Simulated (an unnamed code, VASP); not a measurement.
# Cross-check of SnTeS between VASP and the unnamed code, part 2 of 2

Aim: how closely do two programs agree when they are given the same cell, functional and k mesh? Of the first pair: The structure shown is the start of the unnamed-code relaxation below; VASP solves that cell, so the two are compared at the walk's first step.

VASP 6.6.1 and the unnamed code.

So far. Step 6 (VASP: single point, LDA, relaxed cell, pair 2): The run ends at a pressure of 0.01 GPa, with forces up to 0.030 eV/Å.

### 8. VASP: zone-centre phonons, LDA

Level of this step: LDA; plane waves and PAW (Sn_d, S, Te) (VASP).

Second derivatives magnify differences that forces hide, and they need a tight electronic threshold.

INCAR reads:

```
SYSTEM = SnTeS
PREC = Accurate
ENCUT = 500
EDIFF = 1E-08
NELM = 120
ISMEAR = 1
SIGMA = 0.15
LREAL = .FALSE.
ALGO = Normal
GGA = CA
NBANDS = 19
LORBIT = 11
LWAVE = .FALSE.
LCHARG = .FALSE.
ISIF = 2
LDIPOL = .TRUE.
IDIPOL = 3
DIPOL = 0.5 0.5 0.332
LVHAR = .TRUE.
IBRION = 8
LASPH = .TRUE.
GGA_COMPAT = .FALSE.
NELMDL = -8
KPAR = 2
```

POSCAR reads:

```
SnTeS
1.0
    3.7894017618      0.0000000000      0.0000000000
   -1.8947008809      3.2817181909      0.0000000000
    0.0000000000      0.0000000000     30.0000000000
Sn S Te
1 1 1
Direct
    0.0000000000      0.0000000000      0.3375562753
    0.3333333333      0.6666666667      0.3844852149
    0.6666666667      0.3333333333      0.2746251765
```

KPOINTS reads:

```
Automatic mesh
0
Gamma
12 12 1
0 0 0
```

PAW data sets: Sn_d, S and Te (LDA family, release 64).

On the command line:

```
$ mpirun -np 2 vasp_std
```

Numbers of over 12 decimals in the logs are rounded to 6 here.

Log:

```text
[... set-up lines as in an earlier step ...]
 entering main loop
       N       E                     dE             d eps       ncg     rms          rms(c)
DAV:   1     0.172045473098E+03    0.17205E+03   -0.10294E+04   874   0.995E+02
DAV:   2     0.612720542083E+01   -0.16592E+03   -0.16198E+03   962   0.213E+02
DAV:   3    -0.129733038919E+02   -0.19101E+02   -0.18953E+02   969   0.864E+01
DAV:   4    -0.135961016108E+02   -0.62280E+00   -0.62151E+00  1047   0.180E+01
[...]
DAV:  34    -0.132738547162E+02   -0.65580E-07   -0.33604E-10   768   0.122E-04    0.194E-04
DAV:  35    -0.132738547473E+02   -0.31121E-07    0.21389E-10   705   0.603E-05    0.169E-04
DAV:  36    -0.132738547570E+02   -0.96788E-08    0.28701E-10   678   0.482E-05
   1 F= -.13273855E+02 E0= -.13272928E+02  d E =-.277923E-02
 Linear response reoptimize wavefunctions to high precision
DAV:   1    -0.132738547640E+02   -0.70982E-08    0.32367E-10   751   0.416E-05
DAV:   2    -0.132738547641E+02   -0.58208E-10    0.37988E-10   599   0.159E-05
 Linear response DOF=           6
 Linear response progress:
[...]
RMM:   9    -0.425798376786E-01   -0.18623E-07    0.22035E-07  6188   0.132E-04    0.225E-05
RMM:  10    -0.425798001371E-01    0.37541E-07    0.63953E-08  5654   0.401E-05    0.104E-05
RMM:  11    -0.425797967331E-01    0.34040E-08    0.32230E-10  6163   0.181E-05    0.286E-06
 first order change of Fermi-energy  -0.25318E-04
 force on displaced ion       3 direction 1 :  -1.958  -0.000   0.000
 Linear response progress:
  Degree of freedom:   6/  6
       N       E                     dE             d eps       ncg     rms          rms(c)
RMM:   1    -0.854653902843E-01   -0.85465E-01    0.54005E-02  1541   0.163E+00
RMM:   2    -0.758903667769E-01    0.95750E-02   -0.95639E-03  1461   0.492E-01    0.221E-01
RMM:   3    -0.763669708931E-01   -0.47660E-03   -0.63104E-03  1436   0.339E-01    0.201E-01
RMM:   4    -0.735966713534E-01    0.27703E-02   -0.96228E-04  1283   0.150E-01    0.632E-02
[...]
RMM:  19    -0.738461839335E-01    0.21507E-06    0.19320E-08  1418   0.416E-05    0.554E-06
RMM:  20    -0.738461631602E-01    0.20773E-07   -0.22758E-08  1456   0.235E-05    0.268E-06
RMM:  21    -0.738461717997E-01   -0.86396E-08    0.26682E-08  1438   0.123E-05    0.232E-06
 first order change of Fermi-energy  -0.11779E+01
 force on displaced ion       3 direction 3 :   0.000   0.000  -6.016
 Linear response finished
```

Hardware: 2 MPI ranks of AMD EPYC 9R45 (Zen 5), shared host.

From OUTCAR (step 8):

```text
  Total        0.0364803      0.0364803      0.0247918      0.0000000      0.0000000      0.0000000
  in kB        0.1566664      0.1566664      0.1064697      0.0000000      0.0000000      0.0000000
  external PRESSURE =       0.1399342 kB  Pullay stress =       0.0000000 kB

 POSITION                                       TOTAL-FORCE (eV/Angst)
 -----------------------------------------------------------------------------------
      0.00000      0.00000     10.12669         0.000000      0.000000      0.009303
     -0.00000      2.18781     11.53456         0.000000     -0.000000      0.007979
      1.89470      1.09391      8.23876        -0.000000     -0.000000     -0.017282
 -----------------------------------------------------------------------------------
    total drift:                                0.000000      0.000000     -0.000262

[... 2 further parts left out ...]
```

Energies printed during the response cycles are not total energies of the cell.

### 9. The unnamed code: zone-centre phonons, LDA

The same cell, functional (in two slightly different forms), mesh and smearing now go to the unnamed code, which takes its cutoff from its data sets.

The cell is taken from a series of runs on this material, whose earlier steps may have relaxed, scaled, displaced or heated it; both programs get it as it stands.

input.yaml reads:

```yaml
crystal:
  lattice:
    - [3.7894017618, 0.0, 0.0]
    - [-1.8947008809, 3.2817181909, 0.0]
    - [0.0, 0.0, 30.0]
  atoms:
    - { symbol: Sn, position: [0.0, 0.0, 0.3375562753] }
    - { symbol: S, position: [0.3333333333, 0.6666666667, 0.3844852149] }
    - { symbol: Te, position: [0.6666666667, 0.3333333333, 0.2746251765] }
  periodic: [true, true, false]
kpoints:
  mp_grid: { grid: [12, 12, 1] }
hamiltonian:
  xc: lda
scf:
  occupations: { method: methfessel_paxton, width: 0.15 }
output:
  eigenvalues: true
phonons:
  method: dfpt
```

On the command line:

```
$ dft run input.yaml --threads 8 --pin off --max-ram 14336MiB --backend cpu --events-out ev --progress --plain --runs-dir out
```

Log:

```text
[...]
Crystal: 3 atoms, lattice volume = 373.072 Å³
Basis set: ecut = 420 eV, 7301 PW (Γ), exchange–correlation on 54×54×432 points (8 copies of the dense FFT grid, shifted against one another)
Bands: 22, of which v1, the nominal top of the filled ones, is band 18 counted from 1 (17 counted from 0)
Symmetry: 6 space group operations
k-points: 43 of 144 (irreducible under 2 space group operations, time reversal used)
[...]
ASR residual: 6.251e-5 → 0.000e0 eV/Å²; symmetrization residual: 1.708e-5 eV/Å²
  ASR residual per site (eV/Å²): 6.25e-5 2.03e-5 1.81e-5
  Γ frequencies (cm⁻¹): 0.00 0.00 0.00 86.65 86.65 138.78 179.18 179.18 300.24
  non-analytic LO–TO correction: not included (Born effective charges unavailable; polar crystals: no LO–TO splitting at Γ)
[key lines of the parts left out:]
SCF converged after 11 iterations
Free energy (F): -13576.561418 eV
Fermi energy:    -5.280249 eV
```

Run time: 43 s. Hardware: 8 threads of Arm Neoverse V2, shared host.

### 10. Differences

What differs besides the data sets and the points named for the pairs above, as far as they apply: the data sets hold 36 valence electrons in the unnamed code (on its default PAW (the set named soft_2) files) and 26 in VASP; the cutoff is 420 eV in the unnamed code and 500 eV in VASP. Total energies have different zeros and are not compared.

Compared:

```tsv
quantity	unnamed code	VASP	difference
frequency 1 of the sorted lists (cm⁻¹)	0.0	-45.5	+45.5
```

That frequency is where the two lists differ most. Here are all the zone-centre modes by rising frequency (cm⁻¹; imaginary ones negative). Three are rigid translations and should lie at zero:

```tsv
program	modes
unnamed code	0.0, 0.0, 0.0, 86.7, 86.7, 138.8, 179.2, 179.2, 300.2
VASP	-45.5, -0.1, -0.1, 87.7, 87.7, 130.4, 178.1, 178.1, 309.8
```

Not compared: the zone-centre modes one by one (VASP has an acoustic mode far from zero). Where the cell holds vacuum, a pressure given here is an average over it and none of the material.

### 11. Results

* r.m.s. force difference (single point, LDA, start cell, pair 1): 2.4 % of the r.m.s. force
* r.m.s. force difference (single point, LDA, relaxed cell, pair 2): 11 meV/Å
* difference in frequency 1 of the sorted lists (zone-centre phonons, LDA): 45 cm⁻¹

**Reading.** The r.m.s. force difference is 11 meV/Å (single point, LDA, relaxed cell, pair 2), within the 12 meV/Å picked in this series as the mark of a large difference. The data sets hold unlike numbers of valence electrons (36 in the unnamed code and 26 in VASP), so part of the differences may come from the potentials. What causes the difference of the zone-centre phonons, LDA pair stays open here. 3 further pairs of this series are not shown here. How closely two codes agree says nothing of how well the functional describes the real material.

### Going back: the dipole correction in a response run

The input of VASP's phonon run in step 8 combines linear response (IBRION = 8) with the dipole correction (LDIPOL). VASP doesn't warn of that, but in this version the combination can spoil the modes that move atoms along the normal. The modes show it: a free slab can be moved in any direction at no cost, so three of them must be zero, yet only two lie within 10 cm⁻¹ of zero.

The rerun leaves the dipole correction out. Changes to INCAR:

```diff
-LDIPOL = .TRUE.
-IDIPOL = 3
-DIPOL = 0.5 0.5 0.332
-LVHAR = .TRUE.
-KPAR = 2
+KPAR = 4
```

KPAR shares the k points among the ranks. The runs side by side:

| run | LDIPOL |
| --- | --- |
| first run | on |
| rerun | off |
| finite displacements | on |

The modes in cm⁻¹, with imaginary ones negative and each column sorted, so that a row need not be the same vibration throughout:

| no. | first run | rerun | finite displacements | unnamed code, unchanged |
| --- | --- | --- | --- | --- |
| 1 | -45.5 | -0.1 | -0.1 | 0.0 |
| 2 | -0.1 | -0.1 | -0.1 | 0.0 |
| 3 | -0.1 | 0.0 | 0.0 | 0.0 |
| 4 | 87.7 | 87.7 | 87.6 | 86.7 |
| 5 | 87.7 | 87.7 | 87.6 | 86.7 |
| 6 | 130.4 | 140.6 | 141.0 | 138.8 |
| 7 | 178.1 | 178.0 | 178.0 | 179.2 |
| 8 | 178.1 | 178.0 | 178.0 | 179.2 |
| 9 | 309.8 | 300.8 | 301.1 | 300.2 |

Finite displacements (IBRION = 6) are an independent check, and do work with the dipole correction. Row by row, the rerun and that check differ by at most 0.4 cm⁻¹. The first run was on 2 MPI ranks of AMD EPYC 9R45 (Zen 5), shared host. The new runs used another build of VASP 6.6.1, on 4 MPI ranks of AMD EPYC (Zen 3) in a virtual machine, shared host.

Row by row, the first run and the rerun differ most at no. 1 (-45.5 against -0.1 cm⁻¹), no. 6 (130.4 against 140.6 cm⁻¹) and no. 9 (309.8 against 300.8 cm⁻¹). Row by row, the rerun and the unnamed code differ by at most 1.9 cm⁻¹. The new values replace the first ones. The other numbers above are still those of the first settings.

[Lines on the potential files, build, host, timing and source positions are cut from VASP's logs without a mark.]

[Logs are printed without paths, hosts, clocks, repeated set-up lines and the standing remarks that a program may print on its own settings, such as how far it seeks lower states.]

[Hosts, paths, dates, database ids (printed as entryN), source tags and the programs' standing remarks are cut or masked in the printed files.]

[VASP runs that did not converge can be left out without a line of their own.]
